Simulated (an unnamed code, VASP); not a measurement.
# Cross-check of MoSeS between VASP and the unnamed code

One calculation is typed for both programs; each brings its own data sets. How far apart do they land? The cell is taken from a series of runs on this material, whose earlier steps may have relaxed, scaled, displaced or heated it; both programs get it as it stands.

Main program and level: unnamed code; plane waves, with VASP 6.6.1 beside it; PBEsol.

## (1) Starting point

The cell holds 3 atoms: 1 Mo, 1 S and 1 Se. Its edges and angles: a = 3.203 Å, b = 3.251 Å, c = 30.400 Å, α = 90.0°, β = 90.0°, γ = 119.5°. Vacuum lies along c.

## (2) the unnamed code: zone-centre phonons, PBEsol, pair 1

The unnamed code runs on its PAW soft_1 files.

Second derivatives magnify differences that forces hide, and they need a tight electronic threshold.

input.yaml reads:

```yaml
crystal:
  lattice:
    - [3.2031081881, 0.0, 0.0]
    - [-1.601554094, 2.8294525232, 0.0]
    - [0.0, 0.0, 30.4]
  atoms:
    - { symbol: Mo, position: [0.3341329324, 0.6682658648, 0.3297378379] }
    - { symbol: S, position: [0.6662235133, 0.3324470265, 0.3795227128] }
    - { symbol: Se, position: [0.666310221, 0.332620442, 0.2742920809] }
  periodic: [true, true, false]
kpoints:
  mp_grid: { grid: [12, 12, 1] }
hamiltonian:
  xc: pbesol
  pseudopotentials: { kind: paw, paw: { folder: soft_1 }, xc_functional: pbe }
scf:
  occupations: { method: fixed }
output:
  eigenvalues: true
phonons:
  method: dfpt
```

On the command line:

```bash
> dft run input.yaml --threads 4 --pin off --max-ram 16384MiB --backend cpu --events-out ev --progress --plain --runs-dir out
```

Numbers of over 12 decimals in the logs are rounded to 6 here.

The log of the run:

```text
zone centre: on kpoints.mp_grid the ground state, and the responses unless they are solved on pairs of k-points, stand on 43 of the mesh's 144 k-points, reduced under 2 symmetry operations, with k and −k counted as one. Each operation leaves every solved displacement unchanged or reverses it
Engine: dft, aarch64-unknown-linux-gnu
Pseudopotentials: kind: paw
Pseudopotential: Mo, paw, valence charge 14, recommended cutoff 420 eV (normal), soft_1/Mo.paw
Pseudopotential: S, paw, valence charge 6, recommended cutoff 420 eV (normal), soft_1/S.paw
Pseudopotential: Se, paw, valence charge 16, recommended cutoff 420 eV (normal), soft_1/Se.paw
Functional definition: PBEsol
  exchange = pbesol_x
  correlation = pbesol_c
Crystal: 3 atoms, lattice volume = 275.516 Å³
Basis set: ecut = 420 eV, 5485 PW (Γ), exchange–correlation on 48×48×432 points (8 copies of the dense FFT grid, shifted against one another)
Bands: 22, of which v1, the nominal top of the filled ones, is band 18 counted from 1 (17 counted from 0)
Symmetry: 2 space group operations
k-points: 43 of 144 (time reversal used)
Non-local potential: Mo, projectors of the file, l = 0: 3, l = 1: 2, l = 2: 2, l = 3: 1
Non-local potential: S, projectors of the file, l = 0: 2, l = 1: 2, l = 2: 1
Non-local potential: Se, projectors of the file, l = 0: 2, l = 1: 2, l = 2: 3, l = 3: 1
PAW form: soft (Blöchl's): semilocal exchange-correlation on the pseudo side does not see the compensation charge
PAW frozen core: Mo, regenerated for the run's functional, and the local potential with it (the file was generated under x = pbe(κ = 0.804, μ = 0.219515), c = pbe(β = 0.066725))
PAW frozen core: S, regenerated for the run's functional, and the local potential with it (the file was generated under x = pbe(κ = 0.804, μ = 0.219515), c = pbe(β = 0.066725))
PAW frozen core: Se, regenerated for the run's functional, and the local potential with it (the file was generated under x = pbe(κ = 0.804, μ = 0.219515), c = pbe(β = 0.066725))
PAW one-centre angular grid: Mo, 590 points (default); XC on 64 Gauss nodes
PAW one-centre angular grid: S, 110 points (default); XC on 64 Gauss nodes
PAW one-centre angular grid: Se, 590 points (default); XC on 64 Gauss nodes
Initial density: superposition of atomic densities (neutral atoms: chi_scale 0, normalization atom)
Initial wavefunctions: pseudopotential atomic-orbital guess
Functional: x = pbesol(κ = 0.804, μ = 0.123457), c = pbesol(β = 0.046)
SCF iter   1: F=—  HF=-11210.359556 eV  |F-HF|=—  |Δ(HF+E_count)|=         —  Δρ=3.59e-2  dr2=5.36e0  ethr=3.10e-3  ⟨swp⟩=7.6  Hψ=5585  notcnv=0  defer=74
preconditioner: auto → Resta (q_TF=auto, 1.943 Å⁻¹)  ε∞=2.2  [insulator: Δε(μ)=1.762 eV  Ē_g=8.684 eV  n_scr=18 (ndim 8)  ℏωp=9.5 eV  f_vac=0.764  ε∞_Penn≈2.2  vacuum switching on, ρ_ref=5.5e-3 e/Å³]
SCF iter   2: F=—  HF=-11209.868967 eV  |F-HF|=—  |Δ(HF+E_count)|=   4.91e-1  Δρ=2.64e-2  dr2=6.02e0  ethr=3.10e-3  ⟨swp⟩=4.9  Hψ=3017  notcnv=0  defer=75
SCF iter   3: F=—  HF=-11209.134224 eV  |F-HF|=—  |Δ(HF+E_count)|=   7.35e-1  Δρ=1.04e-2  dr2=2.92e-1  ethr=3.10e-3  ⟨swp⟩=5.0  Hψ=2476  notcnv=0  defer=78
SCF iter   4: F=—  HF=-11209.072353 eV  |F-HF|=—  |Δ(HF+E_count)|=   6.19e-2  Δρ=2.58e-3  dr2=2.29e-2  ethr=8.10e-4  ⟨swp⟩=3.3  Hψ=1875  notcnv=0  defer=83
SCF iter   5: F=—  HF=-11209.079068 eV  |F-HF|=—  |Δ(HF+E_count)|=   6.72e-3  Δρ=1.71e-3  dr2=9.38e-2  ethr=6.35e-5  ⟨swp⟩=5.0  Hψ=2311  notcnv=0  defer=86
SCF iter   6: F=—  HF=-11209.071005 eV  |F-HF|=—  |Δ(HF+E_count)|=   8.06e-3  Δρ=2.84e-4  dr2=2.59e-4  ethr=6.35e-5  ⟨swp⟩=4.0  Hψ=1455  notcnv=0  defer=86
SCF iter   7: F=—  HF=-11209.071209 eV  |F-HF|=—  |Δ(HF+E_count)|=   2.04e-4  Δρ=1.13e-4  dr2=4.06e-5  ethr=7.20e-7  ⟨swp⟩=3.9  Hψ=2387  notcnv=0  defer=86
SCF iter   8: F=—  HF=-11209.071215 eV  |F-HF|=—  |Δ(HF+E_count)|=   6.11e-6  Δρ=3.83e-5  dr2=6.07e-6  ethr=1.13e-7  ⟨swp⟩=3.0  Hψ=2012  notcnv=0  defer=86
SCF iter   9: F=—  HF=-11209.071219 eV  |F-HF|=—  |Δ(HF+E_count)|=   3.76e-6  Δρ=1.31e-5  dr2=9.25e-7  ethr=1.69e-8  ⟨swp⟩=3.0  Hψ=2054  notcnv=0  defer=83
SCF iter  10: F=—  HF=-11209.071209 eV  |F-HF|=—  |Δ(HF+E_count)|=   9.16e-6  Δρ=4.82e-6  dr2=1.25e-7  ethr=2.57e-9  ⟨swp⟩=3.4  Hψ=1860  notcnv=0  defer=83
SCF iter  11: F=—  HF=-11209.071209 eV  |F-HF|=—  |Δ(HF+E_count)|=   2.18e-8  Δρ=7.37e-7  dr2=2.10e-9  ethr=3.47e-10  ⟨swp⟩=3.0  Hψ=1975  notcnv=0  defer=82
SCF iter  12: F=—  HF=-11209.071209 eV  |F-HF|=—  |Δ(HF+E_count)|=   3.31e-9  Δρ=2.04e-7  dr2=2.37e-10  ethr=5.83e-12  ⟨swp⟩=4.1  Hψ=2412  notcnv=0  defer=82
SCF iter  13: F=-11209.071209 eV  HF=-11209.071209 eV  |F-HF|=2.40e-10  |Δ(HF+E_count)|=   1.02e-9  Δρ=1.06e-7  dr2=5.57e-11  ethr=1.00e-12  ⟨swp⟩=20.4  Hψ=9732  notcnv=0
SCF 1 converged in 13 iterations: F = -11209.071209 eV  dr2 = 5.57e-11
  greatest PAW one-centre occupation: 1.000 electrons in one spin orbital (limit 2), on the Se atom at site 2 (counted from 0), in its partial waves of l = 2
DFPT response loops at Γ: preconditioner auto → none (the input reference at scf.mixing.eps_inf says where Resta's filter doesn't serve); β = 0.50; Broyden in place of MSR1
SCF converged after 13 iterations
Free energy (F): -11209.071209 eV
Harris-Foulkes:  -11209.071209 eV  (|F-HF|=2.40e-10)
Internal energy: -11209.071209 eV  (E = F + TS)
E sigma→0 (E₀):  -11209.071209 eV
Fermi energy:    -5.679496 eV
--- Per-component energies (eV) ---
  E_band       = -1099.358593
  E_kinetic    = 639.069358
  E_local      = -82956.161754  (includes V_loc(G=0)·N_el)
  E_nonlocal   = -167.952550
  E_hartree    = 41068.813312
  E_xc         = -348.085141
  E_vxc        = -392.483798  (∫ρ·V_xc dr)
  E_paw        = -5832.720233  (= ΣΔE_a)
  E_vpaw       = -359.455452  (= ΣTr[D̂ρ^β])
  E_aug_tail   = -0.000328  (compensation charges beyond the density's cutoff)
  E_ewald      = 36386.686426
  E_core_change = 1.279701  (= ΣΔE_core)
  E_smearing   = -0.000000  (= −TS)
  E_closure    = -0.000000  (closes the sum)
  Σ components = -11209.071209   (vs F -11209.071209, Δ=0.00e0)
--- Band table (eV; the first three rows and the last of 43) ---
  k-point 0: bands = [... 14 lower, -7.5849, -7.0150, -6.8732, -5.6795, -2.8880, -2.7769, -2.5641, -2.3781]
  k-point 1: bands = [... 14 lower, -7.8780, -7.0018, -6.8618, -5.7251, -3.0651, -2.9403, -2.6585, -2.4718]
  k-point 2: bands = [... 14 lower, -7.9125, -7.2220, -6.8484, -5.9559, -3.5731, -3.1002, -2.8710, -2.2128]
  k-point 42: bands = [... 14 lower, -8.9174, -8.5417, -7.2708, -6.2155, -3.6679, -2.9800, -2.7038, -1.2599]
--- Phonons (Γ-DFPT): 9 representative perturbations + reference, on 43 of 144 k-points (Σ response iterations 45) ---
  k mesh reduced under 2 symmetry operations, with k and −k counted as one. Each operation leaves every solved displacement unchanged or reverses it
  ASR residual: 3.020e-4 → 0.000e0 eV/Å²; symmetrization residual: 1.351e-5 eV/Å²
  ASR residual per site (eV/Å²): 3.02e-4 9.67e-5 1.13e-4
  Γ frequencies (cm⁻¹): 0.00 0.00 0.00 204.59 206.52 290.25 348.27 352.71 437.93
  non-analytic LO–TO correction: not included (Born effective charges unavailable; polar crystals: no LO–TO splitting at Γ)
```

Wall time 98 s (4 threads of Arm Neoverse V1, shared host); peak memory 1.3 GiB.

(Continued in part 2 of 3.)

[Lines on the potential files, build, host, timing and source positions are cut from VASP's logs without a mark.]

[Logs are printed without paths, hosts, clocks, repeated set-up lines and the standing remarks that a program may print on its own settings, such as how far it seeks lower states.]

[Hosts, paths, dates, database ids (printed as entryN), source tags and the programs' standing remarks are cut or masked in the printed files.]

[VASP runs that did not converge can be left out without a line of their own.]
